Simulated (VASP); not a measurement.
# SrO with r2SCAN: from relaxation to properties, part 4 of 4

Aim: relax SrO, then compute properties on the relaxed cell. The start is a cell from a database of measured crystal structures.

VASP 6.6.1, plane waves and PAW; the level of theory is named at each step.

So far, gap on the k-mesh (eV): step 2 (full relaxation (r2SCAN)) 3.81; step 5 (density of states (r2SCAN)) 3.78; step 6 (independent-particle dielectric function (r2SCAN)) 3.78; step 8 (a semilocal run for the hybrid's start) 3.93.

**9. Band structure (HSE06)**

This step: HSE06; plane waves and PAW (Sr_sv, O) (VASP 6.6.1).

HSE06 mixes in a quarter of exact exchange at short range, at far higher cost; in semiconductors this cures much of the gap error, while metals seldom gain.

INCAR

```
SYSTEM = SrO
PREC = Accurate
ENCUT = 520
EDIFF = 1E-06
NELM = 100
ISMEAR = 0
SIGMA = 0.05
LREAL = .FALSE.
ALGO = Normal
LHFCALC = .TRUE.
AEXX = 0.25
GGA = PE
HFSCREEN = 0.2
LASPH = .TRUE.
NBANDS = 14
PRECFOCK = Fast
LORBIT = 11
LWAVE = .FALSE.
LCHARG = .FALSE.
KPAR = 2
```

POSCAR

```
SrO
1.0
    0.0000000000      2.5846187114      2.5846187114
    2.5846187114      0.0000000000      2.5846187114
    2.5846187114      2.5846187114      0.0000000000
Sr O
1 1
Direct
    0.0000000000      0.0000000000      0.0000000000
    0.5000000000      0.5000000000      0.5000000000
```

KPOINTS

```
Automatic mesh
0
Gamma
5 5 5
0 0 0
```

KPOINTS_OPT

```
Line mode
6
Line-mode
Reciprocal
  0.00000000   0.00000000   0.00000000 GAMMA
  0.50000000   0.00000000   0.50000000 X

  0.50000000   0.00000000   0.50000000 X
  0.50000000   0.25000000   0.75000000 W

  0.50000000   0.25000000   0.75000000 W
  0.37500000   0.37500000   0.75000000 K

  0.37500000   0.37500000   0.75000000 K
  0.00000000   0.00000000   0.00000000 GAMMA

  0.00000000   0.00000000   0.00000000 GAMMA
  0.50000000   0.50000000   0.50000000 L

  0.50000000   0.50000000   0.50000000 L
  0.62500000   0.25000000   0.62500000 U

  0.62500000   0.25000000   0.62500000 U
  0.50000000   0.25000000   0.75000000 W

  0.50000000   0.25000000   0.75000000 W
  0.50000000   0.50000000   0.50000000 L

  0.50000000   0.50000000   0.50000000 L
  0.37500000   0.37500000   0.75000000 K

  0.62500000   0.25000000   0.62500000 U
  0.50000000   0.00000000   0.50000000 X
```

Potentials, in the order of the species: Sr_sv and O (PBE family, release 64).

The run starts from files that an earlier step left in the folder.

Run with:

```sh
mpirun -np 2 vasp_std
```

The program printed:

```text
[banner, memory and clock lines left out]
running    2 mpi-ranks, on    1 nodes
 distrk:  each k-point on    1 cores,    2 groups
 distr:  one band on    1 cores,    1 groups

 POSCAR found type information on POSCAR SrO
 POSCAR found :  2 types and       2 ions
 LDA part: xc-table for (Slater+PW92), standard interpolation
 found WAVECAR, reading the header
 POSCAR, INCAR and KPOINTS ok, starting setup
 FFT: planning ... GRIDC
 FFT: planning ... GRID_SOFT
 FFT: planning ... GRID
 reading WAVECAR
 the WAVECAR file was read successfully
 initial charge from wavefunction
 entering main loop
       N       E                     dE             d eps       ncg     rms          rms(c)
DAV:   1    -0.142025916395E+02   -0.14203E+02   -0.21505E-01   286   0.526E+00    0.162E+00
DAV:   2    -0.142040965579E+02   -0.15049E-02   -0.37232E-03   346   0.556E-01    0.117E+00
DAV:   3    -0.142040499608E+02    0.46597E-04   -0.13484E-04   402   0.107E-01    0.715E-01
DAV:   4    -0.142040344308E+02    0.15530E-04   -0.23383E-05   328   0.528E-02    0.436E-01
DAV:   5    -0.142040336428E+02    0.78799E-06   -0.10723E-05   316   0.331E-02    0.263E-01
DAV:   6    -0.142040355385E+02   -0.18957E-05   -0.43202E-06   322   0.199E-02    0.159E-01
DAV:   7    -0.142040371807E+02   -0.16422E-05   -0.14298E-06   274   0.119E-02    0.957E-02
DAV:   8    -0.142040381710E+02   -0.99029E-06   -0.58020E-07   230   0.793E-03
   1 F= -.14204038E+02 E0= -.14204038E+02  d E =-.157395E-15
 Start KPOINTS_OPT (optional k-point list driver)
k-point batch [1-10\60]
       N       E                     dE             ncg
DAV:   1    -0.884187821444E+03   -0.58642E+04      280
DAV:   2    -0.179963266388E+04   -0.91544E+03      370
DAV:   3    -0.185991971821E+04   -0.60287E+02      328
DAV:   4    -0.186124467836E+04   -0.13250E+01      418
DAV:   5    -0.186127809029E+04   -0.33412E-01      386
DAV:   6    -0.186127890688E+04   -0.81659E-03      408
DAV:   7    -0.186127893455E+04   -0.27670E-04      264
DAV:   8    -0.186127893580E+04   -0.12536E-05      226
DAV:   9    -0.186127893587E+04   -0.69681E-07      200
[...]
k-point batch [51-60\60]
       N       E                     dE             ncg
DAV:   1    -0.100605979820E+04   -0.73353E+04      280
DAV:   2    -0.182939751684E+04   -0.82334E+03      346
DAV:   3    -0.188357025838E+04   -0.54173E+02      360
DAV:   4    -0.188519410798E+04   -0.16238E+01      432
DAV:   5    -0.188523565284E+04   -0.41545E-01      408
DAV:   6    -0.188523637710E+04   -0.72426E-03      394
DAV:   7    -0.188523639505E+04   -0.17950E-04      336
DAV:   8    -0.188523639553E+04   -0.48326E-06      268
```

Run time: 7.4 min. Hardware: 2 MPI ranks of Intel Xeon 6975P-C (Granite Rapids), shared host; peak memory 0.53 GiB.

From OUTCAR (step 9):

```text
   k-points           NKPTS =     10   k-points in BZ     NKDIM =    125   number of bands    NBANDS=     14

   NELECT =      16.0000    total number of electrons

  exchange ACFDT corr.  =         0.00000000  see jH, gK, PRB 81, 115126

 E-fermi :   0.7851

 k-point     1 :       0.0000    0.0000    0.0000
  band No.  band energies     occupation
    ...
      4     -14.2408      2.00000
      5     -14.2408      2.00000
      6       0.5154      2.00000
      7       0.5154      2.00000
      8       0.5155      2.00000
      9       5.8822      0.00000
     10       8.3713      0.00000
     11       8.3713      0.00000
     12       8.3713      0.00000
     13      10.5869      0.00000
    ...

 POSITION                                       TOTAL-FORCE (eV/Angst)
 -----------------------------------------------------------------------------------
      0.00000      0.00000      0.00000         0.000000      0.000000      0.000000
      2.58462      2.58462      2.58462        -0.000000     -0.000000     -0.000000
 -----------------------------------------------------------------------------------
    total drift:                                0.000000     -0.000000     -0.000000

  FREE ENERGIE OF THE ION-ELECTRON SYSTEM (eV)
  ---------------------------------------------------
  free  energy   TOTEN  =       -14.2040381710 eV

  energy  without entropy=      -14.2040381710  energy(sigma->0) =      -14.20403817

[... 7 parts as in an earlier step ...]

[... 9 further parts left out ...]
```

The k-mesh is coarse for exact exchange; levels may shift by about 0.1 eV on a finer one.

This step gave:

| Item | Value |
| --- | --- |
| SCF cycles | 8 |
| free energy (TOTEN) | -14.20 eV |
| Fermi energy | 0.7851 eV |
| least gap on mesh and path | 4.768 eV |
| least direct gap on mesh and path | 4.881 eV |
| conduction bottom at k | 0.5, 0, 0.5 |
| least direct gap at k | 0.5, 0, 0.5 |

Electronic bands along the path, in eV, zero at the valence-band top; v1 is the highest filled band, c1 the lowest empty one:

```tsv
point	v3	v2	v1	c1	c2	c3	c4
Γ	0.00	0.00	0.00	5.37	7.86	7.86	7.86
0.60 of the way	-1.33	-0.16	-0.16	5.53	8.00	11.02	11.02
X	-0.51	-0.11	-0.11	4.77	9.46	11.96	12.03
0.60 of the way	-0.83	-0.52	-0.33	5.93	9.57	10.08	12.72
W	-1.18	-0.48	-0.48	7.61	7.61	10.33	12.98
0.40 of the way	-1.12	-0.52	-0.50	6.81	8.58	10.35	12.70
K	-0.99	-0.61	-0.54	6.32	9.57	10.44	11.97
0.40 of the way	-1.73	-1.04	-0.41	7.57	8.42	9.62	10.36
Γ	0.00	0.00	0.00	5.37	7.86	7.86	7.86
0.40 of the way	-0.95	-0.45	-0.45	6.95	7.60	8.64	8.64
L	-2.24	-1.17	-1.17	8.20	9.87	10.64	10.64
0.40 of the way	-1.90	-1.04	-0.98	8.05	8.90	10.86	11.18
U	-0.99	-0.61	-0.54	6.32	9.57	10.44	11.97
0.40 of the way	-1.07	-0.54	-0.53	6.54	9.05	10.39	12.39
W	-1.18	-0.48	-0.48	7.61	7.61	10.33	12.98
0.40 of the way	-1.47	-0.79	-0.72	7.88	8.06	10.82	11.65
L	-2.24	-1.17	-1.17	8.20	9.87	10.64	10.64
0.60 of the way	-1.58	-0.91	-0.78	7.56	8.82	11.01	11.15
K	-0.99	-0.61	-0.54	6.32	9.57	10.44	11.97
jump to U	-0.99	-0.61	-0.54	6.32	9.57	10.44	11.97
0.60 of the way	-0.52	-0.30	-0.21	5.05	9.67	11.16	12.14
X	-0.51	-0.11	-0.11	4.77	9.46	11.96	12.03
```

Of the projections kept (Sr, O), the largest for each band there; the rest of the weight can lie on other orbitals:

```tsv
point	v3	v2	v1	c1	c2	c3	c4
Γ	O 0.98	O 0.98	O 0.98	Sr 0.61	Sr 1.00	Sr 1.00	Sr 1.00
X	O 0.84	O 0.93	O 0.93	Sr 1.00	Sr 0.82	Sr 1.00	O 0.56
W	O 0.90	O 0.86	O 0.86	Sr 0.79	Sr 0.79	Sr 0.87	Sr 1.00
K	O 0.88	O 0.90	O 0.85	Sr 0.84	Sr 0.72	Sr 0.83	Sr 1.00
Γ	O 0.98	O 0.98	O 0.98	Sr 0.61	Sr 1.00	Sr 1.00	Sr 1.00
L	O 0.85	O 0.88	O 0.88	Sr 0.54	Sr 0.87	Sr 0.87	Sr 0.87
```

The electronic bands as a text plot (rows in eV, shown from -2.2 to 7.9 only):

```
    7.6 |+                  ++  ++++++++     +    ++       +
    7.2 | ++          +       ++                 +
    6.8 |   +        + +             +        +             +
    6.4 |   +           ++                     ++            +
    6.0 | ++        +           +  ++                         +
    5.5 |+   ++                  ++
    5.1 |      ++  +                                           +
    4.7 |        ++                                             +
    4.3 |
    3.9 |
    3.4 |
    3.0 |
    2.6 |
    2.2 |
    1.8 |
    1.3 |
    0.9 |
    0.5 |
    0.1 |****  ***              *****
   -0.3 | ** **  ****************  ***         *****         ****
   -0.8 |      **   *   **    **     ***     ***   ****    ****
   -1.2 |   ***      ***********        ***** ****** ****** **
   -1.6 |                 ****        **     *      ***    *
   -2.0 |                               *****          ****
         Γ       X    W  K        Γ      L     U  W     L   K|U X
```

The gap moves by +1.02 eV against r2SCAN, which ran on another mesh.

**10. Band structure (TB-mBJ)**

This step: TB-mBJ; plane waves and PAW (Sr_sv, O) (VASP 6.6.1).

The mesh alone shows little of the dispersion and can miss band extrema, so KPOINTS_OPT adds a path through the symmetry points after the self-consistent cycle. TB-mBJ is a local potential fitted to gaps: it costs far less than a hybrid but gives no energy.

INCAR

```
SYSTEM = SrO
PREC = Accurate
ENCUT = 520
EDIFF = 1E-06
NELM = 150
ISMEAR = 0
SIGMA = 0.05
LREAL = .FALSE.
ALGO = Normal
METAGGA = MBJ
LASPH = .TRUE.
NBANDS = 20
LORBIT = 11
LWAVE = .FALSE.
LCHARG = .FALSE.
KPAR = 2
```

POSCAR is that of step 9.

KPOINTS

```
Automatic mesh
0
Gamma
9 9 9
0 0 0
```

KPOINTS_OPT, as its differences from that of step 9:

```diff
@@ -1,3 +1,3 @@
 Line mode
-6
+16
 Line-mode
```

Run with:

```sh
mpirun -np 2 vasp_std
```

The program printed:

```text
[... set-up lines as in an earlier step ...]
 entering main loop
       N       E                     dE             d eps       ncg     rms          rms(c)
DAV:   1     0.240821691891E+03    0.24082E+03   -0.80174E+03  1408   0.781E+02
DAV:   2     0.163182673283E+03   -0.77639E+02   -0.72700E+02  1796   0.192E+02
DAV:   3     0.160173793948E+03   -0.30089E+01   -0.29800E+01  1924   0.306E+01
DAV:   4     0.160132030253E+03   -0.41764E-01   -0.41749E-01  1636   0.356E+00
[...]
DAV:   8     0.161604508596E+03    0.19112E+01   -0.21436E+00  1516   0.111E+01    0.918E+00
DAV:   9     0.161586469588E+03   -0.18039E-01   -0.11905E+00  1544   0.118E+01    0.539E+00
DAV:  10     0.162788087299E+03    0.12016E+01   -0.29143E-01  1500   0.629E+00    0.615E+00
[... 130 further cycles ...]
DAV: 141     0.163775268745E+03   -0.11925E-01   -0.27013E-04  1512   0.922E-02    0.368E+00
DAV: 142     0.163787805291E+03    0.12537E-01   -0.31667E-04  1464   0.103E-01    0.333E+00
DAV: 143     0.163801396617E+03    0.13591E-01   -0.31191E-04  1572   0.128E-01    0.314E+00
DAV: 144     0.163848884613E+03    0.47488E-01   -0.69275E-04  1596   0.189E-01    0.299E+00
[...]
DAV: 148     0.163937960195E+03    0.44350E-01   -0.66199E-04  1604   0.182E-01    0.263E+00
DAV: 149     0.163941691084E+03    0.37309E-02   -0.65602E-04  1564   0.222E-01    0.248E+00
DAV: 150     0.163970028291E+03    0.28337E-01   -0.17793E-04  1728   0.157E-01
 -----------------------------------------------------------------------------
|                                                                             |
|           W    W    AA    RRRRR   N    N  II  N    N   GGGG   !!!           |
|           W    W   A  A   R    R  NN   N  II  NN   N  G    G  !!!           |
|           W    W  A    A  R    R  N N  N  II  N N  N  G       !!!           |
|           W WW W  AAAAAA  RRRRR   N  N N  II  N  N N  G  GGG   !            |
|           WW  WW  A    A  R   R   N   NN  II  N   NN  G    G                |
|           W    W  A    A  R    R  N    N  II  N    N   GGGG   !!!           |
|                                                                             |
|     The electronic self-consistency was not achieved in the given           |
|     number of steps (NELM). The forces and other quantities evaluated       |
|     might not be reliable so examine the results carefully. If you find     |
|     spurious results, we suggest increasing NELM, if you were close to      |
|     convergence or switching to a different ALGO or adjusting the           |
|     density mixing parameters otherwise.                                    |
|                                                                             |
 -----------------------------------------------------------------------------

   1 F= 0.16397003E+03 E0= 0.16397003E+03  d E =-.621272E-12
 Start KPOINTS_OPT (optional k-point list driver)
k-point batch [1-35\160]
       N       E                     dE             ncg
DAV:   1    -0.228984681644E+04   -0.19343E+05     1400
DAV:   2    -0.513400985697E+04   -0.28442E+04     1796
DAV:   3    -0.523403722739E+04   -0.10003E+03     2016
DAV:   4    -0.523596464132E+04   -0.19274E+01     1684
DAV:   5    -0.523599552718E+04   -0.30886E-01     1848
DAV:   6    -0.523599642114E+04   -0.89396E-03     1676
DAV:   7    -0.523599645081E+04   -0.29662E-04     1684
DAV:   8    -0.523599645178E+04   -0.97637E-06     1184
[...]
k-point batch [141-160\160]
       N       E                     dE             ncg
DAV:   1     0.718431774179E+04   -0.13989E+05      800
DAV:   2     0.558805236028E+04   -0.15963E+04     1024
DAV:   3     0.553185651087E+04   -0.56196E+02     1152
DAV:   4     0.553087474979E+04   -0.98176E+00      944
DAV:   5     0.553085756195E+04   -0.17188E-01     1044
DAV:   6     0.553085706962E+04   -0.49233E-03      932
DAV:   7     0.553085705355E+04   -0.16071E-04      936
DAV:   8     0.553085705304E+04   -0.50403E-06      624
```

Run time: 3 min. Hardware: 2 MPI ranks; peak memory 0.35 GiB.

OUTCAR, selected parts (step 10):

```text
 k-point     1 :       0.0000    0.0000    0.0000
  band No.  band energies     occupation
    ...
      4     -12.3052      2.00000
      5     -12.3050      2.00000
      6       2.6462      2.00000
      7       2.6462      2.00000
      8       2.6462      2.00000
      9       8.8644      0.00000
     10       9.8601      0.00000
     11       9.8601      0.00000
     12       9.8601      0.00000
     13      11.2371      0.00000
    ...

  Total      -16.3466746    -16.3466746    -16.3466746      0.0000000     -0.0000000      0.0000000
  in kB     -758.4388165   -758.4388165   -758.4388165      0.0000000     -0.0000000      0.0000000
  external PRESSURE =    -758.4388165 kB  Pullay stress =       0.0000000 kB

 POSITION                                       TOTAL-FORCE (eV/Angst)
 -----------------------------------------------------------------------------------
      0.00000      0.00000      0.00000        -0.000000     -0.000000     -0.000000
      2.58462      2.58462      2.58462         0.000000      0.000000      0.000000
 -----------------------------------------------------------------------------------
    total drift:                                0.000000      0.000000      0.000000

  FREE ENERGIE OF THE ION-ELECTRON SYSTEM (eV)
  ---------------------------------------------------
  free  energy   TOTEN  =       163.9700282913 eV

  energy  without entropy=      163.9700282913  energy(sigma->0) =      163.97002829

[... 8 parts as in an earlier step ...]

[... 11 further parts left out ...]
[key lines of the parts left out:]
E-fermi :   2.8644
```

EDIFF was not reached within NELM cycles, so the run counts as unconverged.

**11. Summary of results**

| Quantity | Value |
| --- | --- |
| relaxed volume | 17.27 Å³/atom |
| relaxed conventional cell a, b, c | 5.169, 5.169, 5.169 Å |
| space group after relaxing, within 0.02 Å | Fm-3m (No. 225) |
| band gap | 3.75 eV, indirect (least direct gap of that run 3.85 eV) |
| gap among the points of the DOS mesh alone, an upper bound | 3.78 eV |
| strongest peak of ε2, mean over directions | 9.92 eV |
| ε1 at zero frequency, no local fields, mean | 3.55 |
| band gap (r2SCAN + SOC) | 3.73 eV, indirect (least direct gap of that run 3.81 eV) |
| band gap (HSE06) | 4.77 eV, indirect (least direct gap of that run 4.88 eV) |

In words: With r2SCAN, SrO relaxes to 17.27 Å³/atom in space group Fm-3m (held by the symmetry of the run) and has an indirect gap of 3.75 eV (4.77 eV with HSE06). Against the listed cell the volume lies +0.5 %. Not obtained: band structure (TB-mBJ), because the run did not converge. Bands along the symmetry lines (r2SCAN): On this path the gap is indirect, 3.75 eV, with the valence top at Γ and the conduction bottom at X. The least direct gap is 3.85 eV. Band structure (r2SCAN + SOC): The path shows an indirect gap of 3.73 eV (valence top at Γ, conduction bottom at X). The least direct gap is 3.81 eV. Band structure (HSE06): The path shows an indirect gap of 4.77 eV (valence top at Γ, conduction bottom at X). The least direct gap is 4.88 eV. The other levels ran on the cell relaxed with r2SCAN, and without spin-orbit coupling unless named. Semilocal functionals usually underestimate gaps. No search among competing phases was made, and a listed structure need not be the one stable at ambient conditions. All values are for a static lattice at zero temperature.

**Getting the failed run to converge**

The band run in step 10 didn't reach self-consistency in the 150 steps that NELM allowed. Late in its longest cycle it stood at:

```text
DAV: 148     0.163937960195E+03    0.44350E-01   -0.66199E-04  1604   0.182E-01    0.263E+00
DAV: 149     0.163941691084E+03    0.37309E-02   -0.65602E-04  1564   0.222E-01    0.248E+00
DAV: 150     0.163970028291E+03    0.28337E-01   -0.17793E-04  1728   0.157E-01
```

VASP says so:

```text
 -----------------------------------------------------------------------------
|                                                                             |
|           W    W    AA    RRRRR   N    N  II  N    N   GGGG   !!!           |
|           W    W   A  A   R    R  NN   N  II  NN   N  G    G  !!!           |
|           W    W  A    A  R    R  N N  N  II  N N  N  G       !!!           |
|           W WW W  AAAAAA  RRRRR   N  N N  II  N  N N  G  GGG   !            |
|           WW  WW  A    A  R   R   N   NN  II  N   NN  G    G                |
|           W    W  A    A  R    R  N    N  II  N    N   GGGG   !!!           |
|                                                                             |
|     The electronic self-consistency was not achieved in the given           |
|     number of steps (NELM). The forces and other quantities evaluated       |
|     might not be reliable so examine the results carefully. If you find     |
|     spurious results, we suggest increasing NELM, if you were close to      |
|     convergence or switching to a different ALGO or adjusting the           |
|     density mixing parameters otherwise.                                    |
|                                                                             |
 -----------------------------------------------------------------------------
```

The first run and the new tries:

| run | outcome | wall time |
| --- | --- | --- |
| first run | not converged after 150 cycles | 3 min |
| the same settings | not converged after 150 cycles | 2.7 min |
| more electronic steps | converged after 151 cycles | 3.6 min |

The first run was on 2 MPI ranks of Intel Xeon 6975P-C (Granite Rapids), shared host. The new runs used another build of VASP 6.6.1, on 4 MPI ranks of AMD EPYC (Zen 4) in a virtual machine, shared host. The input that worked differs from the first in these lines:

```diff
-NELM = 150
+NELM = 400
-KPAR = 2
+KPAR = 4
```

KPAR shares the k points among the ranks. Started by `mpirun -np 4 vasp_std`, it ends with:

```text
DAV: 149     0.163202871184E+03   -0.26947E-05   -0.11387E-11   736   0.218E-05    0.758E-06
DAV: 150     0.163202868758E+03   -0.24261E-05   -0.92022E-14   728   0.113E-05    0.156E-06
DAV: 151     0.163202867808E+03   -0.95034E-06   -0.55047E-12   736   0.743E-06
   1 F= 0.16320287E+03 E0= 0.16320287E+03  d E =-.115248E-13
```

Among its results: gap 4.908 eV.

[Lines on the potential files, build, host, timing and source positions are cut from VASP's logs without a mark.]

[Logs are printed without paths, hosts, clocks, repeated set-up lines and the standing remarks that a program may print on its own settings, such as how far it seeks lower states.]

[Hosts, paths, dates, database ids (printed as entryN), source tags and the programs' standing remarks are cut or masked in the printed files.]
